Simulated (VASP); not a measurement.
Runs of VASP 6.6.1 on Mg3B. The structure is that of space group Pm-3m (No. 221), or close to it. The cells are those of the table. 

```tsv
task	cell	k mesh	cutoff (eV)	gap on the mesh (eV)	pressure (GPa)
relaxation of cell and atoms	relaxed from a = 3.937 Å, 4 atoms	4 × 4 × 4	600	-	0.0
single point	a = 4.047 Å, 4 atoms	4 × 4 × 4	520	none	(a)
single point	a = 3.937 Å, 4 atoms	4 × 4 × 4	520	none	5.3
single point	a = 4.044 Å, 4 atoms	12 × 12 × 12	520	none	-0.1
```

Alike in all rows: level PBE; potentials or basis VASP PAW PBE potentials, release 64 (Mg, B); no spin polarisation; smearing gaussian 0.1 eV.

Question: Fill in the values left out.

Answer: (a) -0.2.

Caveats: some runs use coarse meshes; the bands computed are all filled at some k points, so no gap is given (some runs).

A gap of «none» marks levels without a gap at the run's occupations.

Timing: 4 timed runs behind this (inputs of 4 atoms) needed 12 to 46 s of wall time each, on one MPI rank of AMD EPYC 7R43 (Zen 3). The hosts were shared with other jobs, which can slow a run.

Follow-up:

There is a warning in the output of one of the VASP runs behind these results (Mg3B, PBE, 4×4×4 mesh):

```
Your highest band is occupied at some k-points! Unless you are
performing a calculation for an insulator or semiconductor, without
unoccupied bands, you have included TOO FEW BANDS!! Please increase
the parameter NBANDS in file INCAR to ensure that the highest band
is unoccupied at all k-points. It is always recommended to include
a few unoccupied bands to accelerate the convergence of
molecular-dynamics runs (even for insulators or semiconductors),
since the presence of unoccupied bands improves wavefunction
prediction and helps to suppress 'band-crossings'.
```

With 8 bands the highest one wasn't always empty. A run without an empty band can't tell whether further states should be occupied, and if they should, its results are off.

The run was repeated with this line in the INCAR, all else as before:

```
NBANDS = 14
```

The warning no longer appears.

|  | first run | second run |
| --- | --- | --- |
| relaxed length of the first cell vector (Å) | 4.044 | 4.044 |

Here the values hardly move, which could only be known by checking.

Both runs used VASP 6.6.1, the later one in a build with local bug fixes. The second took 20 s on one core of an Intel Xeon 6975P-C, on a shared host.

The runs were started with:

```sh
cat potpaw_PBE.64/Mg/POTCAR potpaw_PBE.64/B/POTCAR > POTCAR
mpirun -np 1 vasp_std > vasp.out
```
